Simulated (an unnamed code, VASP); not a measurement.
# Cross-check of PtSe2 between VASP and the unnamed code, part 2 of 2

One calculation is typed for both programs; each brings its own data sets. How far apart do they land? The cell is taken from a series of runs on this material, whose earlier steps may have relaxed, scaled, displaced or heated it; both programs get it as it stands.

VASP 6.6.1 and the unnamed code.

So far: The starting structure; the unnamed code: zone-centre phonons, PBE.

## 3. VASP: zone-centre phonons, PBE

Level of this step: PBE; plane waves and PAW (Pt, Se) (VASP).

The same cell, functional, mesh and smearing now go to VASP, with its own data sets.

Lines of VASP's logs that name or quote its potential files are left out.

File INCAR:

```
SYSTEM = PtSe2
PREC = Accurate
ENCUT = 500
EDIFF = 1E-08
NELM = 120
ISMEAR = 1
SIGMA = 0.2
LREAL = .FALSE.
ALGO = Normal
GGA = PE
NBANDS = 17
LASPH = .TRUE.
LORBIT = 11
LWAVE = .FALSE.
LCHARG = .FALSE.
ISIF = 2
LDIPOL = .TRUE.
IDIPOL = 3
DIPOL = 0.5 0.5 0.328
LVHAR = .TRUE.
IBRION = 8
GGA_COMPAT = .FALSE.
NELMDL = -8
KPAR = 2
```

File POSCAR:

```
PtSe2
1.0
    3.7447218442      0.0000000000      0.0000000000
   -1.8723609221      3.2430242472      0.0000000000
    0.0000000000      0.0000000000     30.4600000000
Pt Se
1 2
Direct
    0.3333333333      0.6666666667      0.3282994091
    0.6666666666      0.3333333334      0.3744921888
    0.6666666666      0.3333333334      0.2821066294
```

File KPOINTS:

```
Automatic mesh
0
Gamma
15 15 1
0 0 0
```

Potentials, in the order of the species: Pt and Se (PBE family, release 64).

Run with:

```bash
> mpirun -np 2 vasp_std
```

Numbers of over 12 decimals in the logs are rounded to 6 here.

What it wrote:

```text
[banner, memory and clock lines left out]
running    2 mpi-ranks, on    1 nodes
 distrk:  each k-point on    1 cores,    2 groups
 distr:  one band on    1 cores,    1 groups

 POSCAR found type information on POSCAR PtSe
 POSCAR found :  2 types and       3 ions
 LDA part: xc-table for (Slater+PW92), standard interpolation
 POSCAR, INCAR and KPOINTS ok, starting setup
 FFT: planning ... GRIDC
 FFT: planning ... GRID_SOFT
 FFT: planning ... GRID
 WAVECAR not read
 entering main loop
       N       E                     dE             d eps       ncg     rms          rms(c)
DAV:   1     0.170590830861E+03    0.17059E+03   -0.65424E+03   918   0.871E+02
DAV:   2     0.721787819262E+01   -0.16337E+03   -0.15643E+03  1548   0.151E+02
DAV:   3    -0.130655968165E+02   -0.20283E+02   -0.20118E+02  1181   0.684E+01
DAV:   4    -0.134126434220E+02   -0.34705E+00   -0.34603E+00  1131   0.106E+01
DAV:   5    -0.134188440617E+02   -0.62006E-02   -0.61986E-02  1321   0.137E+00
DAV:   6    -0.134190001566E+02   -0.15609E-03   -0.15609E-03  1212   0.200E-01
DAV:   7    -0.134190063101E+02   -0.61535E-05   -0.61535E-05  1428   0.323E-02
DAV:   8    -0.134190064033E+02   -0.93215E-07   -0.93094E-07  1261   0.315E-03    0.118E+01
DAV:   9    -0.131377211304E+02    0.28129E+00   -0.46843E+00  1214   0.153E+01    0.812E+00
DAV:  10    -0.130166998283E+02    0.12102E+00   -0.19449E+00  1141   0.124E+01    0.347E+00
DAV:  11    -0.129027677517E+02    0.11393E+00   -0.37013E-01  1097   0.486E+00    0.368E-01
DAV:  12    -0.129023592997E+02    0.40845E-03   -0.23285E-02  1153   0.102E+00    0.204E-01
DAV:  13    -0.129022486695E+02    0.11063E-03   -0.99261E-04  1215   0.212E-01    0.962E-02
DAV:  14    -0.129021983158E+02    0.50354E-04   -0.10082E-04  1207   0.601E-02    0.323E-02
[...]
DAV:  23    -0.129023199174E+02   -0.14775E-05   -0.20303E-08   951   0.483E-04    0.243E-04
DAV:  24    -0.129023206447E+02   -0.72737E-06   -0.19335E-08   934   0.319E-04    0.205E-04
DAV:  25    -0.129023209222E+02   -0.27746E-06   -0.22124E-09   964   0.193E-04    0.487E-05
DAV:  26    -0.129023211547E+02   -0.23245E-06   -0.14159E-09   953   0.142E-04    0.569E-05
DAV:  27    -0.129023212732E+02   -0.11854E-06   -0.24705E-10   941   0.126E-04    0.183E-05
DAV:  28    -0.129023212991E+02   -0.25860E-07    0.85550E-10   959   0.402E-05    0.162E-05
DAV:  29    -0.129023213171E+02   -0.17998E-07    0.80959E-10   763   0.275E-05    0.109E-05
DAV:  30    -0.129023213207E+02   -0.36232E-08    0.90485E-10   885   0.219E-05
   1 F= -.12902321E+02 E0= -.12900237E+02  d E =-.625230E-02
 Linear response reoptimize wavefunctions to high precision
DAV:   1    -0.129023213221E+02   -0.13849E-08    0.93126E-10   826   0.861E-06
DAV:   2    -0.129023213220E+02    0.58208E-10    0.93249E-10   868   0.198E-06
 Linear response DOF=           4
 Linear response progress:
  Degree of freedom:   1/  4
       N       E                     dE             d eps       ncg     rms          rms(c)
RMM:   1    -0.258451263159E+00   -0.25845E+00   -0.27664E-01  7037   0.325E+00
RMM:   2    -0.253515389004E+00    0.49359E-02   -0.70890E-03  5974   0.484E-01    0.182E-01
RMM:   3    -0.253587939301E+00   -0.72550E-04   -0.32686E-04  5820   0.106E-01    0.111E-01
[... 3 lines left out ...]
RMM:   7    -0.254147453986E+00    0.11625E-04   -0.22093E-06  6531   0.528E-03    0.947E-04
RMM:   8    -0.254140433079E+00    0.70209E-05   -0.38224E-06  6479   0.148E-03    0.205E-04
RMM:   9    -0.254139391407E+00    0.10417E-05   -0.12875E-06  6971   0.385E-04    0.105E-04
RMM:  10    -0.254138539644E+00    0.85176E-06   -0.13419E-07  6611   0.200E-04    0.267E-05
RMM:  11    -0.254138779636E+00   -0.23999E-06   -0.12113E-07  7262   0.728E-05    0.187E-05
RMM:  12    -0.254139036359E+00   -0.25672E-06    0.75335E-08  6824   0.355E-05    0.306E-06
RMM:  13    -0.254139111154E+00   -0.74794E-07    0.13147E-08  7034   0.149E-05    0.227E-06
RMM:  14    -0.254139082816E+00    0.28338E-07    0.16408E-08  6571   0.920E-06    0.311E-07
RMM:  15    -0.254139089092E+00   -0.62756E-08    0.84732E-09  5102   0.712E-06    0.146E-07
 first order change of Fermi-energy   0.14471E-03
 force on displaced ion       1 direction 1 :  -2.622  -0.008   0.000
 Linear response progress:
  Degree of freedom:   2/  4
       N       E                     dE             d eps       ncg     rms          rms(c)
RMM:   1    -0.306098272831E+00   -0.30610E+00   -0.31641E-01  2159   0.341E+00
RMM:   2    -0.297215154309E+00    0.88831E-02   -0.13579E-02  1576   0.686E-01    0.624E-01
RMM:   3    -0.308213389800E+00   -0.10998E-01   -0.97210E-02  1746   0.105E+00    0.794E-01
RMM:   4    -0.274074948856E+00    0.34138E-01   -0.23331E-02  1562   0.564E-01    0.113E-01
RMM:   5    -0.274217612442E+00   -0.14266E-03   -0.11597E-03  1592   0.151E-01    0.330E-02
RMM:   6    -0.274383335936E+00   -0.16572E-03   -0.36072E-05  1620   0.262E-02    0.209E-02
RMM:   7    -0.274515039499E+00   -0.13170E-03   -0.11810E-05  1628   0.164E-02    0.484E-03
RMM:   8    -0.274527218932E+00   -0.12179E-04   -0.13648E-06  1612   0.388E-03    0.311E-03
RMM:   9    -0.274586910810E+00   -0.59692E-04   -0.92613E-06  1612   0.881E-03    0.108E-03
RMM:  10    -0.274598165499E+00   -0.11255E-04   -0.99761E-07  1658   0.216E-03    0.648E-04
RMM:  11    -0.274618814961E+00   -0.20649E-04   -0.32603E-06  1638   0.244E-03    0.344E-04
RMM:  12    -0.274622708591E+00   -0.38936E-05   -0.52400E-06  1722   0.961E-04    0.242E-04
RMM:  13    -0.274626160319E+00   -0.34517E-05    0.73198E-07  1732   0.942E-04    0.144E-04
RMM:  14    -0.274626315810E+00   -0.15549E-06    0.90755E-07  1706   0.420E-04    0.883E-05
[...]
RMM:  18    -0.274621284767E+00    0.84567E-06    0.99663E-08  1718   0.837E-05    0.806E-06
RMM:  19    -0.274621121286E+00    0.16348E-06   -0.16585E-07  1690   0.324E-05    0.375E-06
RMM:  20    -0.274621096876E+00    0.24410E-07   -0.79626E-08  1654   0.220E-05    0.144E-06
RMM:  21    -0.274621122210E+00   -0.25334E-07   -0.45167E-08  1517   0.115E-05    0.827E-07
RMM:  22    -0.274621163198E+00   -0.40988E-07    0.30303E-09  1501   0.113E-05    0.105E-06
RMM:  23    -0.274621200286E+00   -0.37088E-07   -0.45297E-09  1402   0.813E-06    0.599E-07
RMM:  24    -0.274621239128E+00   -0.38842E-07    0.12948E-09  1433   0.807E-06    0.264E-07
RMM:  25    -0.274621255961E+00   -0.16833E-07   -0.34778E-09  1300   0.762E-06    0.757E-08
 first order change of Fermi-energy   0.29065E+00
 force on displaced ion       1 direction 3 :   0.000  -0.000  -3.048
 Linear response progress:
  Degree of freedom:   3/  4
       N       E                     dE             d eps       ncg     rms          rms(c)
RMM:   1    -0.756916500025E-01   -0.75692E-01    0.53488E-02  9338   0.149E+00
RMM:   2    -0.746118852500E-01    0.10798E-02   -0.24957E-03  5964   0.250E-01    0.967E-02
RMM:   3    -0.745436165188E-01    0.68269E-04   -0.12417E-04  6288   0.570E-02    0.554E-02
RMM:   4    -0.745420837655E-01    0.15328E-05   -0.36194E-05  6664   0.359E-02    0.854E-03
RMM:   5    -0.745558818844E-01   -0.13798E-04   -0.19370E-06  6919   0.834E-03    0.380E-03
RMM:   6    -0.745568622834E-01   -0.98040E-06   -0.34373E-08  6853   0.344E-03    0.142E-03
RMM:   7    -0.745572693649E-01   -0.40708E-06    0.41574E-07  6860   0.158E-03    0.426E-04
RMM:   8    -0.745567533055E-01    0.51606E-06    0.68675E-07  6978   0.544E-04    0.101E-04
RMM:   9    -0.745567863195E-01   -0.33014E-07    0.23016E-07  7064   0.144E-04    0.461E-05
RMM:  10    -0.745568430915E-01   -0.56772E-07    0.63089E-08  7006   0.593E-05    0.240E-05
RMM:  11    -0.745568968689E-01   -0.53777E-07    0.42945E-08  6797   0.430E-05    0.536E-06
RMM:  12    -0.745569018849E-01   -0.50160E-08    0.18374E-08  7070   0.165E-05    0.226E-06
 first order change of Fermi-energy  -0.15672E-04
 force on displaced ion       2 direction 1 :  -2.139  -0.004   0.008
 Linear response progress:
  Degree of freedom:   4/  4
       N       E                     dE             d eps       ncg     rms          rms(c)
RMM:   1    -0.114023898898E+00   -0.11402E+00    0.79093E-02  2446   0.155E+00
RMM:   2    -0.110381037178E+00    0.36429E-02   -0.45803E-03  1602   0.405E-01    0.309E-01
RMM:   3    -0.112539254559E+00   -0.21582E-02   -0.20668E-02  1706   0.490E-01    0.390E-01
RMM:   4    -0.105469060439E+00    0.70702E-02   -0.45470E-03  1630   0.257E-01    0.100E-01
RMM:   5    -0.105416254753E+00    0.52806E-04   -0.31117E-04  1620   0.791E-02    0.292E-02
RMM:   6    -0.105498289293E+00   -0.82035E-04   -0.25495E-05  1643   0.262E-02    0.126E-02
RMM:   7    -0.105580836364E+00   -0.82547E-04   -0.50747E-06  1619   0.133E-02    0.619E-03
RMM:   8    -0.105644971089E+00   -0.64135E-04   -0.17247E-06  1656   0.548E-03    0.212E-03
RMM:   9    -0.105684126523E+00   -0.39155E-04   -0.90608E-07  1619   0.312E-03    0.113E-03
RMM:  10    -0.105732252114E+00   -0.48126E-04   -0.16037E-06  1638   0.345E-03    0.562E-04
RMM:  11    -0.105750140763E+00   -0.17889E-04   -0.10332E-06  1601   0.147E-03    0.257E-04
RMM:  12    -0.105757723127E+00   -0.75824E-05    0.59132E-07  1701   0.872E-04    0.173E-04
RMM:  13    -0.105760397216E+00   -0.26741E-05   -0.25124E-07  1711   0.723E-04    0.845E-05
RMM:  14    -0.105761009842E+00   -0.61263E-06   -0.13823E-06  1758   0.369E-04    0.615E-05
[...]
RMM:  18    -0.105757932629E+00    0.54300E-06   -0.94619E-09  1730   0.576E-05    0.464E-06
RMM:  19    -0.105757805743E+00    0.12689E-06    0.14025E-08  1675   0.264E-05    0.331E-06
RMM:  20    -0.105757783094E+00    0.22649E-07    0.20669E-08  1534   0.168E-05    0.106E-06
RMM:  21    -0.105757818936E+00   -0.35842E-07   -0.12642E-08  1503   0.118E-05    0.750E-07
RMM:  22    -0.105757853631E+00   -0.34695E-07   -0.58723E-09  1450   0.882E-06    0.719E-07
RMM:  23    -0.105757915073E+00   -0.61442E-07   -0.76436E-09  1458   0.843E-06    0.291E-07
RMM:  24    -0.105757943637E+00   -0.28564E-07   -0.19096E-09  1365   0.787E-06    0.216E-07
RMM:  25    -0.105757958511E+00   -0.14874E-07   -0.12459E-09  1319   0.771E-06    0.530E-08
 first order change of Fermi-energy  -0.10406E+01
 force on displaced ion       2 direction 3 :  -0.000   0.000  -6.738
 Linear response finished
```

Parts of OUTCAR (step 3):

```text
ion  position               nearest neighbor table
   1  0.333  0.667  0.328-   2 2.58   3 2.58   2 2.58   3 2.58   2 2.58   3 2.58
   2  0.667  0.333  0.374-   1 2.58   1 2.58   1 2.58
   3  0.667  0.333  0.282-   1 2.58   1 2.58   1 2.58

  LATTYP: Found a hexagonal cell.
 ALAT       =     3.7447218442
 C/A-ratio  =     8.1341155010

 Subroutine GETGRP returns: Found 12 space group operations
 (whereof  6 operations were pure point group operations)

The static configuration has the point symmetry C_3v.
 The point group associated with its full space group is D_3h.

 Found     27 irreducible k-points:

   k-points           NKPTS =     27   k-points in BZ     NKDIM =     27   number of bands    NBANDS=     17

   dimension x,y,z NGX =    28 NGY =   28 NGZ =  224
   dimension x,y,z NGXF=    56 NGYF=   56 NGZF=  448

   ENCUT  =  500.0 eV  36.75 Ry    6.06 a.u.   6.83  6.83 55.54*2*pi/ulx,y,z

   NELECT =      22.0000    total number of electrons

 k-points in reciprocal lattice and weights: Automatic mesh
   0.00000000  0.00000000  0.00000000       0.004
   0.06666667  0.00000000  0.00000000       0.027
   0.13333333  0.00000000  0.00000000       0.027
   0.20000000  0.00000000  0.00000000       0.027
   0.26666667  0.00000000  0.00000000       0.027
   0.33333333  0.00000000  0.00000000       0.027
   0.40000000 -0.00000000  0.00000000       0.027
   0.46666667  0.00000000  0.00000000       0.027
   0.06666667  0.06666667  0.00000000       0.027
[...]
0.33333333  0.26666667  0.00000000       0.053
   0.33333333  0.33333333  0.00000000       0.009

 dipolmoment           0.000000      0.000000      0.000000 electrons x Angstroem

 average (electrostatic) potential at core
       1 -77.2770       2 -62.1959       3 -62.1959

  Total       -1.0291692     -1.0291692     -0.0118512      0.0000000      0.0000000      0.0000000
  in kB       -4.4575651     -4.4575651     -0.0513301      0.0000000      0.0000000      0.0000000
  external PRESSURE =      -2.9888201 kB  Pullay stress =       0.0000000 kB

  energy-cutoff  :      500.00
  volume of cell :      369.91
      direct lattice vectors                 reciprocal lattice vectors
     3.744721844  0.000000000  0.000000000     0.267042531  0.154177077  0.000000000
    -1.872360922  3.243024247  0.000000000     0.000000000  0.308354155  0.000000000
     0.000000000  0.000000000 30.460000000     0.000000000  0.000000000  0.032829941

 POSITION                                       TOTAL-FORCE (eV/Angst)
 -----------------------------------------------------------------------------------
     -0.00000      2.16202     10.00000        -0.000000      0.000000      0.000000
      1.87236      1.08101     11.40703         0.000000     -0.000000      0.000658
      1.87236      1.08101      8.59297        -0.000000     -0.000000     -0.000658
 -----------------------------------------------------------------------------------
    total drift:                                0.000001     -0.000000      0.000002

 Eigenvectors and eigenvalues of the dynamical matrix
 ----------------------------------------------------

   1 f  =    5.627651 THz    35.359572 2PiTHz  187.718223 cm-1    23.274083 meV
             X         Y         Z           dx          dy          dz
     -0.000000  2.162016 10.000000     0.000000    0.000000    0.000000
      1.872361  1.081008 11.407032     0.000000    0.000000   -0.707107
      1.872361  1.081008  8.592968    -0.000000   -0.000000    0.707107

   2 f  =    3.776835 THz    23.730555 2PiTHz  125.981661 cm-1    15.619728 meV
             X         Y         Z           dx          dy          dz
     -0.000000  2.162016 10.000000     0.000000    0.000000    0.536490
      1.872361  1.081008 11.407032     0.000000    0.000000   -0.596732
      1.872361  1.081008  8.592968    -0.000000   -0.000000   -0.596732

   3 f  =    3.032902 THz    19.056287 2PiTHz  101.166731 cm-1    12.543070 meV
             X         Y         Z           dx          dy          dz
     -0.000000  2.162016 10.000000     0.000000   -0.000000   -0.000000
      1.872361  1.081008 11.407032     0.000022    0.707107    0.000000
      1.872361  1.081008  8.592968    -0.000022   -0.707107    0.000000

   4 f  =    3.032902 THz    19.056287 2PiTHz  101.166731 cm-1    12.543070 meV
             X         Y         Z           dx          dy          dz
     -0.000000  2.162016 10.000000     0.000000    0.000000    0.000000
      1.872361  1.081008 11.407032     0.707107   -0.000022    0.000000
      1.872361  1.081008  8.592968    -0.707107    0.000022    0.000000

   5 f  =    2.706685 THz    17.006603 2PiTHz   90.285291 cm-1    11.193944 meV
             X         Y         Z           dx          dy          dz
     -0.000000  2.162016 10.000000     0.000002    0.669569   -0.000000
      1.872361  1.081008 11.407032    -0.000001   -0.525203    0.000000
      1.872361  1.081008  8.592968    -0.000001   -0.525203    0.000000

   6 f  =    2.706685 THz    17.006603 2PiTHz   90.285291 cm-1    11.193944 meV
             X         Y         Z           dx          dy          dz
     -0.000000  2.162016 10.000000    -0.669569    0.000002   -0.000000
      1.872361  1.081008 11.407032     0.525203   -0.000001   -0.000000
      1.872361  1.081008  8.592968     0.525203   -0.000001   -0.000000

   7 f/i=    0.002605 THz     0.016368 2PiTHz    0.086897 cm-1     0.010774 meV
             X         Y         Z           dx          dy          dz
     -0.000000  2.162016 10.000000    -0.561419   -0.486298    0.000000
      1.872361  1.081008 11.407032    -0.357870   -0.309985    0.000000
      1.872361  1.081008  8.592968    -0.357870   -0.309985    0.000000

   8 f/i=    0.002605 THz     0.016368 2PiTHz    0.086897 cm-1     0.010774 meV
             X         Y         Z           dx          dy          dz
     -0.000000  2.162016 10.000000    -0.486298    0.561419    0.000000
      1.872361  1.081008 11.407032    -0.309985    0.357870    0.000000
      1.872361  1.081008  8.592968    -0.309985    0.357870    0.000000

   9 f/i=    0.634308 THz     3.985475 2PiTHz   21.158240 cm-1     2.623286 meV
             X         Y         Z           dx          dy          dz
     -0.000000  2.162016 10.000000    -0.000000   -0.000000   -0.843907
      1.872361  1.081008 11.407032    -0.000000   -0.000000   -0.379355
      1.872361  1.081008  8.592968    -0.000000   -0.000000   -0.379355

 ELASTIC MODULI CONTR FROM IONIC RELAXATION (kBar)
 Direction    XX          YY          ZZ          XY          YZ          ZX
 --------------------------------------------------------------------------------
 XX        -178.3314    -87.0498   -158.2089     -0.0000      0.0000      0.0000
 YY         -87.0498   -178.3314   -158.2089      0.0000     -0.0000     -0.0000
 ZZ        -158.2089   -158.2089   -188.6348      0.0000     -0.0000      0.0000
 XY          -0.0000      0.0000      0.0000    -45.6408     -0.0000      0.0000
 YZ           0.0000     -0.0000     -0.0000     -0.0000    -49.9442     -0.0000
 ZX           0.0000     -0.0000      0.0000      0.0000     -0.0000    -46.9483
 --------------------------------------------------------------------------------

 vacuum level on the upper side and lower side of the slab         1.811         1.811
```

Energies printed during the response cycles are not total energies of the cell.

## 4. Differences

Known differences besides the potentials themselves: the unnamed code cuts the interaction across the vacuum, VASP repeats the sheet with a dipole correction (LDIPOL); the data sets hold 50 valence electrons in the unnamed code (on its PAW soft_1 files) and 22 in VASP; the cutoff is 420 eV in the unnamed code and 500 eV in VASP. Total energies have different zeros and are not compared.

Both answers:

| quantity | unnamed code | VASP | difference |
| --- | --- | --- | --- |
| frequency 1 of the sorted lists (cm⁻¹) | 0.0 | -21.2 | +21.2 |

That frequency is where the two lists differ most. Here are all the zone-centre modes by rising frequency (cm⁻¹; imaginary ones negative). Three are rigid translations and should lie at zero:

| program | modes |
| --- | --- |
| unnamed code | 0.0, 0.0, 0.0, 88.9, 88.9, 98.5, 98.5, 113.2, 186.6 |
| VASP | -21.2, -0.1, -0.1, 90.3, 90.3, 101.2, 101.2, 126.0, 187.7 |

Not compared: the zone-centre modes one by one (VASP has an acoustic mode far from zero). Where the cell holds vacuum, a pressure given here is an average over it and none of the material.

## 5. Results

| Item | Value |
| --- | --- |
| difference in frequency 1 of the sorted lists (zone-centre phonons, PBE) | 21 cm⁻¹ |

The difference in frequency 1 of the sorted lists is 21 cm⁻¹ (zone-centre phonons, PBE). The data sets hold unlike numbers of valence electrons (50 in the unnamed code and 22 in VASP), so part of the differences may come from the potentials. What causes the difference of the zone-centre phonons, PBE pair stays open here. VASP runs on this material, other cells and data sets included, that failed, so that no pair exists: zone-centre phonons, PBE (timeout). Such differences can come from data sets, numerical settings and the points named under the comparisons, not from the functional's error against experiment.

## Rerun: the dipole correction in a response run

The input of VASP's phonon run in step 3 combines linear response (IBRION = 8) with the dipole correction (LDIPOL). VASP doesn't warn of that, but in this version the combination can spoil the modes that move atoms along the normal. The modes show it: a free slab can be moved in any direction at no cost, so three of them must be zero, yet only two lie within 10 cm⁻¹ of zero.

The rerun leaves the dipole correction out. Changes to INCAR:

```diff
-LDIPOL = .TRUE.
-IDIPOL = 3
-DIPOL = 0.5 0.5 0.328
-LVHAR = .TRUE.
-KPAR = 2
+KPAR = 8
```

KPAR shares the k points among the ranks. The runs of the test:

| run | LDIPOL |
| --- | --- |
| first run | on |
| rerun | off |
| finite displacements | on |

The modes in cm⁻¹, with imaginary ones negative and each column sorted, so that a row need not be the same vibration throughout:

| no. | first run | rerun | finite displacements | unnamed code, unchanged |
| --- | --- | --- | --- | --- |
| 1 | -21.2 | -0.1 | -0.2 | 0.0 |
| 2 | -0.1 | -0.1 | -0.2 | 0.0 |
| 3 | -0.1 | -0.1 | 0.0 | 0.0 |
| 4 | 90.3 | 90.3 | 90.5 | 88.9 |
| 5 | 90.3 | 90.3 | 90.5 | 88.9 |
| 6 | 101.2 | 101.2 | 99.1 | 98.5 |
| 7 | 101.2 | 101.2 | 99.1 | 98.5 |
| 8 | 126.0 | 119.7 | 113.6 | 113.2 |
| 9 | 187.7 | 187.3 | 187.3 | 186.6 |

Finite displacements (IBRION = 6) are an independent check, and do work with the dipole correction. Row by row, the rerun and that check differ most at no. 8 (119.7 against 113.6 cm⁻¹). Where the two methods differ, the frequency stays in doubt. The first run was on 2 MPI ranks of AMD EPYC 9R45 (Zen 5), shared host. The new runs used another build of VASP 6.6.1, on 8 MPI ranks of AMD EPYC (Zen 3) in a virtual machine, shared host.

Row by row, the first run and the rerun differ most at no. 1 (-21.2 against -0.1 cm⁻¹) and no. 8 (126.0 against 119.7 cm⁻¹). Row by row, the rerun and the unnamed code differ most at no. 8 (119.7 against 113.2 cm⁻¹). The new values replace the first ones. The other numbers above are still those of the first settings.

[Lines on the potential files, build, host, timing and source positions are cut from VASP's logs without a mark.]

[Logs are printed without paths, hosts, clocks, repeated set-up lines and the standing remarks that a program may print on its own settings, such as how far it seeks lower states.]

[Hosts, paths, dates, database ids (printed as entryN), source tags and the programs' standing remarks are cut or masked in the printed files.]

[VASP runs that did not converge can be left out without a line of their own.]
